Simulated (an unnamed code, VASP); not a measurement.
**LiPS3: VASP beside the unnamed code**

One calculation is typed for both programs; each brings its own data sets. How far apart do they land? The cell is taken from a series of runs on this material, whose earlier steps may have relaxed, scaled, displaced or heated it; both programs get it as it stands.

Method: plane waves, with VASP 6.6.1 beside it; G0W0 gap at HSE06 form with 5 % exact exchange, screening 0.2078 1/A, in the unnamed code.

## Step 1: Set-up

Symmetry: C2/m, No. 12, monoclinic system. The conventional cell has a = 11.116 Å, b = 7.007 Å, c = 6.525 Å, α = 90.00°, β = 125.57°, γ = 90.00°. Nearest to Li lie 4 S at 2.54 to 2.58 Å. P has 4 S at 1.99 to 2.15 Å nearest. S has 2 P at 2.15 Å nearest. Nearest to S lie 1 P at 2.01 Å and 2 Li at 2.58 Å. S has 1 P at 1.99 Å and 2 Li at 2.54 Å nearest. Farther neighbours and most contacts between anions are not listed.

Coordinates:

```xyz
10
Lattice="5.5578 -3.5035 0.0000 5.5578 3.5035 0.0000 -3.7958 0.0000 5.3074" Properties=species:S:1:pos:R:3 pbc="T T T"
Li    5.5578   -1.8156    0.0000
Li    5.5578    1.8156    0.0000
P    -0.4875    0.0000    3.0678
P     7.8073    0.0000    2.2397
S     3.6599    1.9337    2.6537
S     3.6599   -1.9337    2.6537
S     0.9812    0.0000    1.6915
S     6.3386    0.0000    3.6159
S     0.0167    0.0000    4.9933
S     7.3031    0.0000    0.3141
```

## Step 2: VASP: G0W0 gap, HSE06 form with 5 % exact exchange, screening 0.2078 1/A

Quasiparticle shifts depend on high empty states and on the cores, so they are the hardest test of two PAW sets.

Lines of VASP's logs that name or quote its potential files are left out.

The run reads the wave functions of an earlier VASP run, which isn't shown here.

INCAR reads:

```
SYSTEM = LiPS3
PREC = Accurate
ENCUT = 460
ISMEAR = 0
SIGMA = 0.01
LREAL = .FALSE.
LHFCALC = .TRUE.
AEXX = 0.25
GGA = PE
HFSCREEN = 0.2
LASPH = .TRUE.
NBANDS = 888
PRECFOCK = Fast
ALGO = EVGW0
NELMGW = 1
ENCUTGW = 150
NOMEGA = 64
NBANDSGW = 34
LWAVE = .FALSE.
LCHARG = .FALSE.
```

POSCAR reads:

```
LiPS3
1.0
    5.5578000000     -3.5035000000      0.0000000000
    5.5578000000      3.5035000000      0.0000000000
   -3.7957895619      0.0000000000      5.3074392707
Li P S
2 2 6
Direct
    0.7591184309      0.2408815691      0.0000000000
    0.2408815691      0.7591184309      0.0000000000
    0.1535229576      0.1535229576      0.5780140654
    0.8464770424      0.8464770424      0.4219859346
    0.2240344925      0.7759655075      0.5000000000
    0.7759655075      0.2240344925      0.5000000000
    0.1971067740      0.1971067740      0.3187113102
    0.8028932260      0.8028932260      0.6812886898
    0.3227742362      0.3227742362      0.9408133490
    0.6772257638      0.6772257638      0.0591866510
```

KPOINTS reads:

```
Automatic mesh
0
Gamma
2 2 2
0 0 0
```

Potentials, in the order of the species: Li_sv_GW, P_GW and S_GW (PBE family, release 64).

On the command line:

```sh
$ export OMP_NUM_THREADS=3
$ mpirun -np 1 vasp_std
```

Numbers of over 12 decimals in the logs are rounded to 6 here.

What it wrote:

```text
[banner, memory and clock lines left out]
running    1 mpi-ranks, on    1 nodes
 distrk:  each k-point on    1 cores,    1 groups
 distr:  one band on    1 cores,    1 groups
 Offloading initialized ...    1 GPUs detected
 POSCAR found type information on POSCAR LiP S
 POSCAR found :  3 types and      10 ions
|                                                                             |
|           W    W    AA    RRRRR   N    N  II  N    N   GGGG   !!!           |
|           W    W   A  A   R    R  NN   N  II  NN   N  G    G  !!!           |
|           W    W  A    A  R    R  N N  N  II  N N  N  G       !!!           |
|           W WW W  AAAAAA  RRRRR   N  N N  II  N  N N  G  GGG   !            |
|           WW  WW  A    A  R   R   N   NN  II  N   NN  G    G                |
|           W    W  A    A  R    R  N    N  II  N    N   GGGG   !!!           |
|                                                                             |
|     The default for ENCUTGWSOFT is different in this version of VASP.       |
|     please manually set ENCUTGWSOFT =150 in the INCAR file.                 |
|                                                                             |

 LDA part: xc-table for (Slater+PW92), standard interpolation
 found WAVECAR, reading the header
 POSCAR, INCAR and KPOINTS ok, starting setup
 FFT: planning ... GRIDC
 FFT: planning ... GRID_SOFT
 FFT: planning ... GRID
 reading WAVECAR
 the WAVECAR file was read successfully
 initial charge from wavefunction

 The Fermi energy was updated, please check that it is located mid-gap
 values below the HOMO (VB) or above the LUMO (CB) will cause erroneous energies
 E-fermi :   3.3939

 calculate exact exchange contribution
 the WAVEDER file was read successfully
energies w=
    0.000    0.000    1.199    0.000    2.396    0.000    3.587    0.000
    4.772    0.000    5.947    0.000    7.111    0.000    8.263    0.000
    9.402    0.000   10.526    0.000   11.635    0.000   12.730    0.000
   13.810    0.000   14.876    0.000   15.929    0.000   16.970    0.000
   17.999    0.000   19.018    0.000   20.029    0.000   21.033    0.000
   22.032    0.000   23.028    0.000   24.022    0.000   25.016    0.000
   26.013    0.000   27.015    0.000   28.024    0.000   29.043    0.000
   30.074    0.000   31.120    0.000   32.184    0.000   33.270    0.000
   34.381    0.000   35.521    0.000   36.694    0.000   37.905    0.000
   39.159    0.000   40.461    0.000   41.820    0.000   43.241    0.000
   44.734    0.000   46.307    0.000   47.972    0.000   49.741    0.000
   51.631    0.000   53.657    0.000   55.840    0.000   58.205    0.000
   60.781    0.000   63.603    0.000   66.715    0.000   70.168    0.000
   74.030    0.000   78.384    0.000   83.336    0.000   89.025    0.000
   95.634    0.000  103.411    0.000  112.697    0.000  123.980    0.000
  137.979    0.000  155.799    0.000  179.230    0.000  211.379    0.000
 responsefunction array rank=     873
 LDA part: xc-table for (Slater+PW92), standard interpolation

 allocating  64 responsefunctions rank=   873
 shmem allocating  64 responsefunctions rank=   873
 response function shared by NCSHMEM nodes    1
 Doing            64  frequencies on each core in blocks of            64
NQ=   1    0.0000    0.0000    0.0000,
|.........|.........|.........|.........|.........|.........|.........|.........
 performed        720000 updates of chi_q(r,r)
 total number of BLAS operations       4395.33 Gflops
NQ=   2    0.5000    0.0000    0.0000,
|.........|.........|.........|.........|.........|.........|.........|.........
 performed       1561000 updates of chi_q(r,r)
 total number of BLAS operations       9468.36 Gflops
NQ=   3    0.5000    0.5000    0.0000,
|.........|.........|.........|.........|.........|.........|.........|.........
 performed       2281000 updates of chi_q(r,r)
 total number of BLAS operations      13654.78 Gflops
NQ=   4    0.0000    0.0000    0.5000,
|.........|.........|.........|.........|.........|.........|.........|.........
 performed       3001000 updates of chi_q(r,r)
 total number of BLAS operations      17821.55 Gflops
NQ=   5    0.5000    0.0000    0.5000,
|.........|.........|.........|.........|.........|.........|.........|.........
 performed       3842000 updates of chi_q(r,r)
 total number of BLAS operations      22709.29 Gflops
NQ=   6    0.5000    0.5000    0.5000,
|.........|.........|.........|.........|.........|.........|.........|.........
 performed       4562000 updates of chi_q(r,r)
 total number of BLAS operations      26895.70 Gflops
 resolving degeneracies of screened two electron integrals

 calculate QP shifts <psi_nk| G(iteration)W_0 |psi_nk>: iteration 1
 entering main loop
```

Parts of OUTCAR (step 2):

```text
ion  position               nearest neighbor table
   1  0.759  0.241  0.000-
   2  0.241  0.759  0.000-
   3  0.154  0.154  0.578-   9 1.99   7 2.01   5 2.15   6 2.15
   4  0.846  0.846  0.422-  10 1.99   8 2.01   5 2.15   6 2.15
   5  0.224  0.776  0.500-   3 2.15   4 2.15
   6  0.776  0.224  0.500-   3 2.15   4 2.15
   7  0.197  0.197  0.319-   3 2.01
   8  0.803  0.803  0.681-   4 2.01
   9  0.323  0.323  0.941-   3 1.99
  10  0.677  0.677  0.059-   4 1.99

  LATTYP: Found a base centered monoclinic cell.
 ALAT       =    11.1156000000
 B/A-ratio  =     0.6303753284
 C/A-ratio  =     0.5870218432
 COS(beta)  =    -0.5817212858

 Subroutine GETGRP returns: Found  4 space group operations
 (whereof  4 operations were pure point group operations)

The static configuration has the point symmetry C_2h.

 Found      6 irreducible k-points:

   k-points           NKPTS =      6   k-points in BZ     NKDIM =      8   number of bands    NBANDS=    888

   dimension x,y,z NGX =    48 NGY =   48 NGZ =   48
   dimension x,y,z NGXF=    96 NGYF=   96 NGZF=   96

   ENCUT  =  460.0 eV  33.81 Ry    5.81 a.u.  11.49 11.49 11.41*2*pi/ulx,y,z

   NELECT =      52.0000    total number of electrons

  energy-cutoff  :      460.00
  volume of cell :      206.69
      direct lattice vectors                 reciprocal lattice vectors
     5.557800000 -3.503500000  0.000000000     0.089963655 -0.142714428  0.064340463
     5.557800000  3.503500000  0.000000000     0.089963655  0.142714428  0.064340463
    -3.795789562  0.000000000  5.307439271    -0.000000000  0.000000000  0.188414780

 k-points in reciprocal lattice and weights: Automatic mesh
   0.00000000  0.00000000  0.00000000       0.125
   0.50000000  0.00000000  0.00000000       0.250
   0.50000000  0.50000000  0.00000000       0.125
   0.00000000  0.00000000  0.50000000       0.125
   0.50000000  0.00000000  0.50000000       0.250
   0.50000000  0.50000000  0.50000000       0.125

 E-fermi :   3.3939

 QP shifts <psi_nk| G(iteration)W_0 |psi_nk>: iteration 1
 for sc-GW calculations column KS-energies equals QP-energies in previous step
 and V_xc(KS)=  KS-energies - (<T + V_ion + V_H > + <T+V_H+V_ion>^1  + <V_x>^1)
 k-point   1 :       0.0000    0.0000    0.0000
  band No.  KS-energies  QP-energies   sigma(KS)   V_xc(KS)     V^pw_x(r,r')   Z            occupation Imag(sigma)
    ...
     23       1.1866       0.6496     -14.2692     -13.5776     -16.0073       0.7765       2.0000       0.1408
     24       1.4925       0.9679     -14.6011     -13.9284     -16.1772       0.7797       2.0000       0.1290
     25       1.6105       1.0694     -14.3624     -13.6678     -15.9824       0.7789       2.0000       0.1306
     26       1.9875       1.4511     -14.6614     -13.9737     -16.3850       0.7799       2.0000       0.1301
     27       5.1847       5.5547     -11.2240     -11.6980      -7.4043       0.7805       0.0000      -0.1614
     28       5.7170       6.0516     -10.7051     -11.1280      -6.9520       0.7914       0.0000      -0.1518
     29       6.1758       6.5613     -11.1892     -11.6786      -7.1192       0.7876       0.0000      -0.1664
     30       6.9750       7.2731      -9.6737     -10.0483      -5.7195       0.7960       0.0000      -0.1654
    ...

 k-point   2 :       0.5000    0.0000    0.0000
  band No.  KS-energies  QP-energies   sigma(KS)   V_xc(KS)     V^pw_x(r,r')   Z            occupation Imag(sigma)
    ...
     23       0.9095       0.3556     -14.1933     -13.4772     -16.0790       0.7736       2.0000       0.1552
     24       1.2081       0.6533     -14.1484     -13.4319     -16.0230       0.7744       2.0000       0.1474
     25       1.3726       0.8094     -14.2857     -13.5613     -16.0624       0.7775       2.0000       0.1431
     26       1.4843       0.9404     -14.4014     -13.7022     -16.1503       0.7779       2.0000       0.1375
     27       5.0297       5.3941     -10.7250     -11.1881      -6.8735       0.7868       0.0000      -0.1579
     28       5.9644       6.2917     -10.4500     -10.8643      -6.6743       0.7901       0.0000      -0.1589
     29       6.3170       6.7126     -10.9465     -11.4497      -6.9214       0.7863       0.0000      -0.1678
     30       6.9428       7.2064      -9.6728     -10.0062      -5.6058       0.7904       0.0000      -0.1809
    ...

 k-point   3 :       0.5000    0.5000    0.0000
  band No.  KS-energies  QP-energies   sigma(KS)   V_xc(KS)     V^pw_x(r,r')   Z            occupation Imag(sigma)
    ...
     23       0.7402       0.1780     -13.8237     -13.0949     -15.7554       0.7715       2.0000       0.1635
     24       0.8318       0.2627     -14.0320     -13.2960     -15.9517       0.7733       2.0000       0.1588
     25       1.4692       0.9411     -14.4149     -13.7344     -16.1110       0.7761       2.0000       0.1359
     26       1.7582       1.1995     -14.4478     -13.7304     -16.2223       0.7789       2.0000       0.1364
     27       5.5539       5.9089     -10.9929     -11.4454      -7.2445       0.7845       0.0000      -0.1620
     28       6.2228       6.5395     -10.5689     -10.9705      -6.7103       0.7885       0.0000      -0.1624
     29       6.4397       6.8435     -10.8169     -11.3305      -6.7187       0.7863       0.0000      -0.1712
     30       7.2784       7.5946     -10.1162     -10.5157      -5.9849       0.7915       0.0000      -0.1755
    ...

 k-point   4 :       0.0000    0.0000    0.5000
  band No.  KS-energies  QP-energies   sigma(KS)   V_xc(KS)     V^pw_x(r,r')   Z            occupation Imag(sigma)
    ...
     23       1.2191       0.6606     -14.1886     -13.4664     -16.0612       0.7733       2.0000       0.1491
     24       1.2308       0.6659     -14.1476     -13.4174     -15.9955       0.7737       2.0000       0.1494
     25       1.2561       0.7115     -14.2196     -13.5184     -16.0639       0.7766       2.0000       0.1450
     26       1.2912       0.7562     -14.3605     -13.6726     -16.0444       0.7777       2.0000       0.1374
     27       4.8003       5.1723     -10.8566     -11.3299      -7.0346       0.7860       0.0000      -0.1567
     28       5.7037       6.0070      -9.5854      -9.9644      -5.8241       0.8005       0.0000      -0.1512
     29       5.8349       6.1676     -10.6155     -11.0367      -6.8028       0.7897       0.0000      -0.1562
     30       7.0947       7.3726      -9.9798     -10.3293      -5.9378       0.7953       0.0000      -0.1679
    ...

[... 2 further parts left out ...]
```

## Correction: the share of exact exchange, and the frequency grid

The two programs did not start from the same functional. The comparison was meant to have 5 % exact exchange, as the headings say and as the unnamed code was given, but the INCAR of VASP's run of step 2 has AEXX = 0.25. That is a valid input, so VASP had no reason to object, and the first comparison says nothing about the programs. The ground state, the empty bands and the GW step all have to be run again with the right share.

The frequency grid is coarse too. The input set NOMEGA = 64 and nothing else about the grid, which reaches 211 eV with a spacing of 1.12 eV near 10 eV. Unless CSHIFT is set, fewer frequencies also mean a wider broadening of the response, and a wide broadening shifts the quasiparticle levels.

The cure is more frequencies, with the end of the grid's dense part (OMEGAMAX) set by hand. CSHIFT is fixed as well, or the broadening would change with every grid. After a fresh ground state and empty bands, the GW step runs with these changes:

```diff
-AEXX = 0.25
+AEXX = 0.05
-HFSCREEN = 0.2
+HFSCREEN = 0.2078
-NOMEGA = 64
+NOMEGA = 384
+MAXMEM = 1400
+OMEGAMAX = 30
+CSHIFT = 0.2
```

MAXMEM only caps each rank's memory. Started by `mpirun -np 24 vasp_std`, it gives these band edges in OUTCAR:

```text
 k-point   1 :       0.0000    0.0000    0.0000
  band No.  KS-energies  QP-energies   sigma(KS)   V_xc(KS)     V^pw_x(r,r')   Z            occupation Imag(sigma)
    ...
     26       2.5623       1.7254     -14.5351     -13.4163     -16.3287       0.7481       2.0000       0.0228
    ...
 k-point   4 :       0.0000    0.0000    0.5000
  band No.  KS-energies  QP-energies   sigma(KS)   V_xc(KS)     V^pw_x(r,r')   Z            occupation Imag(sigma)
    ...
     27       4.4897       4.9849     -11.2037     -11.8561      -7.2553       0.7590       0.0000      -0.0528
```

One finer run alone wouldn't show convergence, so it is part of a series:

| run | NOMEGA | OMEGAMAX (eV) | CSHIFT (eV) | spacing near 10 eV (eV) | gap (eV) |
| --- | --- | --- | --- | --- | --- |
| first run | 64 | default | default | 1.12 | 3.721 |
| with AEXX mended | 64 | default | default | 0.70 | 3.313 |
| test | 192 | 30 | 0.4 | 0.30 | 3.274 |
| test | 192 | 30 | 0.2 | 0.30 | 3.262 |
| rerun | 384 | 30 | 0.2 | 0.15 | 3.259 |

Doubling the grid from 192 to 384 points moves the gap by 3 meV. Halving the broadening from 0.4 to 0.2 eV moves it by 12 meV. The rerun is thus converged in the frequency integration to about 0.02 eV. The first run was on 1 × NVIDIA H100 80GB HBM3 (shared with other runs) with 1 MPI rank × 3 threads of AMD EPYC 7R13 (Zen 3), shared host. The new runs used another build of VASP 6.6.1, on 24 MPI ranks of AMD EPYC (Zen 4) in a virtual machine, shared host.

The quasiparticle gap on this mesh is 3.26 eV, not 3.72 eV: the first set-up put it 0.46 eV (14 %) too high. The smallest direct gap goes from 4.10 to 3.63 eV. The reruns keep the bands, response cutoff and k mesh of the first, so they say nothing about convergence in those.

[end of part 1 of 2]

[Lines on the potential files, build, host, timing and source positions are cut from VASP's logs without a mark.]

[Logs are printed without paths, hosts, clocks, repeated set-up lines and the standing remarks that a program may print on its own settings, such as how far it seeks lower states.]

[Hosts, paths, dates, database ids (printed as entryN), source tags and the programs' standing remarks are cut or masked in the printed files.]
